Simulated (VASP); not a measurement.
## Mesh, vacuum, cutoff and functional for Sr(110)

Aim: find which settings matter for a slab model of Sr(110), and what they cost.

Main program and level: VASP 6.6.1; PBEsol; plane waves and PAW (Sr_sv), in the first sound run; inputs show where later runs differ.

### 1. The starting structure

The cell holds 7 atoms: 7 Sr. Its edges and angles: a = 6.080 Å, b = 4.299 Å, c = 30.898 Å, α = 90.0°, β = 90.0°, γ = 90.0°. Vacuum lies along c.

### 2. The base run

The base run sets the number that all others are held against.

Contents of INCAR:

```
SYSTEM = Sr
PREC = Normal
ENCUT = 350
EDIFF = 1E-06
NELM = 120
ISMEAR = 1
SIGMA = 0.1
LREAL = .FALSE.
ALGO = Normal
GGA = PS
NBANDS = 43
LORBIT = 11
LWAVE = .FALSE.
LCHARG = .FALSE.
KPAR = 2
NCORE = 2
IDIPOL = 3
LDIPOL = .TRUE.
DIPOL = 0.5 0.5 0.5
LVHAR = .TRUE.
LVACPOTAV = .TRUE.
NEDOS = 1500
```

Contents of POSCAR:

```
Sr
1.0
    6.0800000000      0.0000000000      0.0000000000
    0.0000000000      4.2992092296      0.0000000000
    0.0000000000      0.0000000000     30.8976276888
Sr
7
Direct
    0.0000000000      0.0000000000      0.2912844989
    0.5000000000      0.5000000000      0.3608563326
    0.0000000000      0.0000000000      0.4304281663
    0.5000000000      0.5000000000      0.5000000000
    0.0000000000      0.0000000000      0.5695718337
    0.5000000000      0.5000000000      0.6391436674
    0.0000000000      0.0000000000      0.7087155011
```

Contents of KPOINTS:

```
Automatic mesh
0
Gamma
4 6 1
0 0 0
```

PAW data sets: Sr_sv (PBE family, release 64).

On the command line:

```sh
$ mpirun -np 4 vasp_std
```

Log:

```text
[banner, memory and clock lines left out]
running    4 mpi-ranks, on    1 nodes
 distrk:  each k-point on    2 cores,    2 groups
 distr:  one band on    2 cores,    1 groups

 POSCAR found type information on POSCAR Sr
 POSCAR found :  1 types and       7 ions
|                                                                             |
|               ----> ADVICE to this user running VASP <----                  |
|                                                                             |
|     You enforced a specific xc type in the INCAR file but a different       |
|     [... a line on the potential file left out ...]
|     I HOPE YOU KNOW WHAT YOU ARE DOING!                                     |
|                                                                             |

 LDA part: xc-table for (Slater+PW92), standard interpolation
 POSCAR, INCAR and KPOINTS ok, starting setup
 FFT: planning ... GRIDC
 FFT: planning ... GRID_SOFT
 FFT: planning ... GRID
 WAVECAR not read
 entering main loop
       N       E                     dE             d eps       ncg     rms          rms(c)
DAV:   1     0.336563555667E+03    0.33656E+03   -0.27634E+04  1520   0.921E+02
DAV:   2     0.308146421400E+02   -0.30575E+03   -0.30177E+03  1172   0.243E+02
DAV:   3    -0.710485088671E+01   -0.37919E+02   -0.37658E+02  1445   0.506E+01
DAV:   4    -0.121654469595E+02   -0.50606E+01   -0.50205E+01  1736   0.197E+01
DAV:   5    -0.124564309057E+02   -0.29098E+00   -0.29053E+00  1589   0.401E+00    0.331E+01
DAV:   6    -0.121336765815E+02    0.32275E+00   -0.16200E+01  1424   0.762E+00    0.187E+01
DAV:   7    -0.126023188261E+02   -0.46864E+00   -0.24044E+01  1368   0.655E+00    0.188E+01
DAV:   8    -0.113001839890E+02    0.13021E+01   -0.60928E+00  1509   0.445E+00    0.362E+00
DAV:   9    -0.113118965658E+02   -0.11713E-01   -0.87774E-01  1440   0.146E+00    0.175E+00
DAV:  10    -0.113156746905E+02   -0.37781E-02   -0.52921E-02  1432   0.408E-01    0.134E+00
DAV:  11    -0.113152713699E+02    0.40332E-03   -0.10544E-02  1376   0.214E-01    0.125E+00
DAV:  12    -0.113145785986E+02    0.69277E-03   -0.12608E-02  1429   0.465E-01    0.512E-01
DAV:  13    -0.113154234216E+02   -0.84482E-03   -0.31024E-03  1448   0.152E-01    0.372E-01
DAV:  14    -0.113162058991E+02   -0.78248E-03   -0.55444E-04  1400   0.130E-01    0.155E-01
DAV:  15    -0.113168606578E+02   -0.65476E-03   -0.33520E-04  1440   0.646E-02    0.611E-02
DAV:  16    -0.113171974865E+02   -0.33683E-03   -0.95177E-05  1424   0.205E-02    0.442E-02
DAV:  17    -0.113176053249E+02   -0.40784E-03   -0.28392E-04  1178   0.263E-02    0.488E-02
DAV:  18    -0.113176762647E+02   -0.70940E-04   -0.59358E-05  1280   0.174E-02    0.236E-02
DAV:  19    -0.113177053935E+02   -0.29129E-04   -0.17600E-05  1056   0.816E-03    0.153E-02
DAV:  20    -0.113177244235E+02   -0.19030E-04   -0.40180E-06   880   0.588E-03    0.107E-02
DAV:  21    -0.113177409830E+02   -0.16560E-04   -0.43200E-06   901   0.873E-03    0.561E-03
DAV:  22    -0.113177451290E+02   -0.41459E-05   -0.13102E-06   794   0.329E-03    0.415E-03
DAV:  23    -0.113177495103E+02   -0.43813E-05   -0.95483E-07   764   0.267E-03    0.251E-03
DAV:  24    -0.113177522313E+02   -0.27211E-05   -0.43093E-07   727   0.170E-03    0.241E-03
DAV:  25    -0.113177537269E+02   -0.14956E-05   -0.27135E-07   676   0.114E-03    0.821E-04
DAV:  26    -0.113177559622E+02   -0.22353E-05   -0.13441E-07   671   0.684E-04    0.138E-03
DAV:  27    -0.113177569773E+02   -0.10151E-05   -0.43168E-08   615   0.556E-04    0.695E-04
DAV:  28    -0.113177582844E+02   -0.13071E-05   -0.61066E-08   623   0.421E-04    0.842E-04
DAV:  29    -0.113177588365E+02   -0.55215E-06   -0.33083E-08   615   0.375E-04
|                                                                             |
|           W    W    AA    RRRRR   N    N  II  N    N   GGGG   !!!           |
|           W    W   A  A   R    R  NN   N  II  NN   N  G    G  !!!           |
|           W    W  A    A  R    R  N N  N  II  N N  N  G       !!!           |
|           W WW W  AAAAAA  RRRRR   N  N N  II  N  N N  G  GGG   !            |
|           WW  WW  A    A  R   R   N   NN  II  N   NN  G    G                |
|           W    W  A    A  R    R  N    N  II  N    N   GGGG   !!!           |
|                                                                             |
|     Did not find any points to average over, which means that no vacuum     |
|     field-free region was found. Please increase the size of  your cell     |
|     in the dimension of the dipole correction to obtain accurate            |
|     workfunction values.                                                    |
|                                                                             |

   1 F= -.11317759E+02 E0= -.11313490E+02  d E =-.128074E-01
```

The job ended after 1.8 min (4 MPI ranks of AMD EPYC 7R43, shared host; peak memory 0.89 GiB; 7 min of CPU time).

Lines that name or quote the potential files are left out of all logs, and their timing lines are given in words.

Parts of OUTCAR (step 2):

```text
ion  position               nearest neighbor table
   1  0.000  0.000  0.291-   2 4.30   2 4.30   2 4.30   2 4.30   3 4.30
   2  0.500  0.500  0.361-   3 4.30   3 4.30   3 4.30   3 4.30   1 4.30   1 4.30   1 4.30   1 4.30
                             4 4.30
   3  0.000  0.000  0.430-   2 4.30   2 4.30   2 4.30   2 4.30   4 4.30   4 4.30   4 4.30   4 4.30
                             1 4.30   5 4.30
   4  0.500  0.500  0.500-   3 4.30   5 4.30   3 4.30   5 4.30   3 4.30   5 4.30   3 4.30   5 4.30
                             2 4.30   6 4.30
   5  0.000  0.000  0.570-   6 4.30   6 4.30   6 4.30   6 4.30   4 4.30   4 4.30   4 4.30   4 4.30
                             7 4.30   3 4.30
   6  0.500  0.500  0.639-   5 4.30   5 4.30   5 4.30   5 4.30   7 4.30   7 4.30   7 4.30   7 4.30
                             4 4.30
   7  0.000  0.000  0.709-   6 4.30   6 4.30   6 4.30   6 4.30   5 4.30

  LATTYP: Found a simple orthorhombic cell.
 ALAT       =     4.2992092296
 B/A-ratio  =     1.4142135624
 C/A-ratio  =     7.1868164676

 Subroutine GETGRP returns: Found  8 space group operations
 (whereof  8 operations were pure point group operations)

The static configuration has the point symmetry D_2h.

 Found     12 irreducible k-points:

   k-points           NKPTS =     12   k-points in BZ     NKDIM =     12   number of bands    NBANDS=     43

   dimension x,y,z NGX =    28 NGY =   20 NGZ =  144
   dimension x,y,z NGXF=    56 NGYF=   40 NGZF=  288

   ENCUT  =  350.0 eV  25.72 Ry    5.07 a.u.   9.27  6.56 47.13*2*pi/ulx,y,z

   NELECT =      70.0000    total number of electrons

 k-points in reciprocal lattice and weights: Automatic mesh
   0.00000000  0.00000000  0.00000000       0.042
   0.25000000  0.00000000  0.00000000       0.083
   0.50000000  0.00000000  0.00000000       0.042
   0.00000000  0.16666667  0.00000000       0.083
   0.25000000  0.16666667  0.00000000       0.167
   0.50000000  0.16666667  0.00000000       0.083
   0.00000000  0.33333333  0.00000000       0.083
   0.25000000  0.33333333  0.00000000       0.167
   0.50000000  0.33333333  0.00000000       0.083
   0.00000000  0.50000000  0.00000000       0.042
   0.25000000  0.50000000  0.00000000       0.083
   0.50000000  0.50000000  0.00000000       0.042

 dipolmoment           0.000000      0.000000     -0.000000 electrons x Angstroem

 average (electrostatic) potential at core
       1 -43.5899       2 -42.9364       3 -42.8801       4 -42.9189       5 -42.8801
       6 -42.9364       7 -43.5899

 E-fermi :  -0.5422

 k-point     1 :       0.0000    0.0000    0.0000
  band No.  band energies     occupation
    ...
     32      -2.1177      2.00000
     33      -1.2830      2.00000
     34      -1.0212      2.00000
     35      -0.6614      2.07056
     36      -0.5796      1.58602
     37      -0.2660     -0.00066
     38      -0.1141     -0.00000
     39       0.2340     -0.00000
     40       0.2358     -0.00000
     41       0.3668     -0.00000
    ...

 k-point     2 :       0.2500    0.0000    0.0000
  band No.  band energies     occupation
    ...
     32      -1.9752      2.00000
     33      -1.6699      2.00000
     34      -1.3559      2.00000
     35      -1.3431      2.00000
     36      -0.5620      1.32823
     37      -0.4106     -0.06867
     38      -0.1805     -0.00000
     39      -0.0777     -0.00000
     40       0.2094     -0.00000
     41       0.4507     -0.00000
    ...

 k-point     3 :       0.5000    0.0000    0.0000
  band No.  band energies     occupation
    ...
     32      -2.4238      2.00000
     33      -2.1172      2.00000
     34      -1.9577      2.00000
     35      -1.7501      2.00000
     36      -0.5415      0.98748
     37      -0.3809     -0.04497
     38      -0.2611     -0.00052
     39      -0.0286     -0.00000
     40       0.1108     -0.00000
     41       0.3666     -0.00000
    ...

  Total       -3.0596863     -1.8781826     -2.1621550      0.0000000      0.0000000      0.0000000
  in kB       -6.0697414     -3.7258992     -4.2892376      0.0000000      0.0000000      0.0000000
  external PRESSURE =      -4.6949594 kB  Pullay stress =       0.0000000 kB

  energy-cutoff  :      350.00
  volume of cell :      807.64
      direct lattice vectors                 reciprocal lattice vectors
     6.080000000  0.000000000  0.000000000     0.164473684  0.000000000  0.000000000
     0.000000000  4.299209230  0.000000000     0.000000000  0.232600915  0.000000000
     0.000000000  0.000000000 30.897627689     0.000000000  0.000000000  0.032364944

 POSITION                                       TOTAL-FORCE (eV/Angst)
 -----------------------------------------------------------------------------------
      0.00000      0.00000      9.00000         0.000000     -0.000000      0.153529
      3.04000      2.14960     11.14960         0.000000      0.000000      0.052660
      0.00000      0.00000     13.29921        -0.000000      0.000000     -0.071927
      3.04000      2.14960     15.44881         0.000000      0.000000      0.000000
      0.00000      0.00000     17.59842         0.000000      0.000000      0.071927
      3.04000      2.14960     19.74802         0.000000      0.000000     -0.052660
      0.00000      0.00000     21.89763        -0.000000      0.000000     -0.153529
 -----------------------------------------------------------------------------------
    total drift:                                0.000000      0.000000      0.000000

  FREE ENERGIE OF THE ION-ELECTRON SYSTEM (eV)
  ---------------------------------------------------
  free  energy   TOTEN  =       -11.3177588365 eV

  energy  without entropy=      -11.3049514479  energy(sigma->0) =      -11.31348971

 vacuum level on the upper side and lower side of the slab         2.028         2.028

 total charge
# of ion       s       p       d       tot
------------------------------------------
    1        2.079   5.659   0.094   7.832
    2        2.063   5.677   0.126   7.866
    3        2.064   5.679   0.125   7.868
    4        2.064   5.678   0.128   7.869
    5        2.064   5.679   0.125   7.868
    6        2.063   5.677   0.126   7.866
    7        2.079   5.659   0.094   7.832
--------------------------------------------------
tot         14.476  39.708   0.818  55.002

[... 3 further parts left out ...]
```

The PAW data sets were made with PBE, which is usual practice but a small mismatch for other functionals.

Numbers from this step:

- electronic cycles: 29
- electrons: 70
- free energy (TOTEN): -11.32 eV
- energy at zero smearing: -11.31 eV
- Fermi energy: -0.5422 eV
- labelled metallic, from the levels on this mesh: yes
- dipole moment: 0, 0, 0 e·Å
- vacuum levels: 2.028, 2.028 eV
- work functions of the upper and lower face: 2.570, 2.570 eV
- highest filled level below the vacuum: 2.570 eV

The planar average of the electrostatic potential oscillates, so the rows of the table below give means over windows of 2.15 Å about each position, cut where the curve ends. Its maxima inside the range that stand out by 2 % of the span (Å: eV): 10.1: -0.880, 12.2: -0.716, 14.4: -0.773, 16.5: -0.773, 18.7: -0.716, 20.8: -0.880. Its minima: 9.0: -2.34, 11.2: -2.02, 13.3: -2.09, 15.4: -2.11, 17.6: -2.09, 19.7: -2.02, 21.9: -2.34.

Zero at the Fermi level. Table of planar average of the electrostatic potential by height; means over each step:

| height (Å) | planar average of the electrostatic potential (eV) |
| --- | --- |
| 1.07 | 2.57 |
| 3.22 | 2.57 |
| 5.37 | 2.52 |
| 7.52 | 1.01 |
| 9.67 | -1.60 |
| 11.82 | -1.38 |
| 13.97 | -1.44 |
| 16.12 | -1.45 |
| 18.27 | -1.41 |
| 20.42 | -1.49 |
| 22.57 | -0.597 |
| 24.72 | 2.38 |
| 26.87 | 2.57 |
| 29.02 | 2.57 |

Density of states in the PAW spheres, an atom over height of the layer and energy from the Fermi level.

Values in states/eV, 22 rows by 7 columns, each cell a mean:
```
0.540 0.533 0.530 0.564 0.530 0.533 0.540
0.262 0.285 0.271 0.270 0.271 0.285 0.262
0.145 0.164 0.159 0.176 0.159 0.164 0.145
0.107 0.133 0.129 0.122 0.129 0.133 0.107
0.114 0.116 0.138 0.144 0.138 0.116 0.114
0.069 0.064 0.066 0.059 0.066 0.064 0.069
0.064 0.064 0.060 0.071 0.060 0.064 0.064
0.031 0.037 0.042 0.045 0.042 0.037 0.031
0.023 0.031 0.025 0.018 0.025 0.031 0.023
0.010 0.019 0.025 0.026 0.025 0.019 0.010
0.002 0.004 0.006 0.007 0.006 0.004 0.002
0.000 0.000 0.000 0.000 0.000 0.000 0.000
0.000 0.000 0.000 0.000 0.000 0.000 0.000
0.000 0.000 0.000 0.000 0.000 0.000 0.000
0.000 0.000 0.000 0.000 0.000 0.000 0.000
0.000 0.000 0.000 0.000 0.000 0.000 0.000
0.000 0.000 0.000 0.000 0.000 0.000 0.000
0.000 0.000 0.000 0.000 0.000 0.000 0.000
0.000 0.000 0.000 0.000 0.000 0.000 0.000
0.000 0.000 0.000 0.000 0.000 0.000 0.000
0.000 0.000 0.000 0.000 0.000 0.000 0.000
0.000 0.000 0.000 0.000 0.000 0.000 0.000
```
Columns: height of the layer (Å) from 9 to 21.9; rows upwards: energy from the Fermi level (eV) from -7.9 to 0.5.

Force by atom:

| atom | x (eV/Å) | y (eV/Å) | z (eV/Å) | size |
| --- | --- | --- | --- | --- |
| Sr1 | 0.000 | 0.000 | 0.154 | 0.154 |
| Sr2 | 0.000 | 0.000 | 0.053 | 0.053 |
| Sr3 | 0.000 | 0.000 | -0.072 | 0.072 |
| Sr4 | 0.000 | 0.000 | 0.000 | 0.000 |
| Sr5 | 0.000 | 0.000 | 0.072 | 0.072 |
| Sr6 | 0.000 | 0.000 | -0.053 | 0.053 |
| Sr7 | 0.000 | 0.000 | -0.154 | 0.154 |

The highest filled level lies 2.57 eV below the vacuum at the upper face.

Only the dipole across the slab is computed (IDIPOL = 3); zeros along the plane are no results.

The map of layer states is cut here 0.5 eV above the Fermi level, so it leaves out the states above that.

[end of part 1 of 5]

[Lines on the potential files, build, host, timing and source positions are cut from VASP's logs without a mark.]

[Logs are printed without paths, hosts, clocks, repeated set-up lines and the standing remarks that a program may print on its own settings, such as how far it seeks lower states.]

[Hosts, paths, dates, database ids (printed as entryN), source tags and the programs' standing remarks are cut or masked in the printed files.]

[Runs that stopped without an error message from VASP are left out.]

[In band tables of VASP the shares of atoms and orbitals are scaled to a sum of 1 inside the atoms' spheres.]
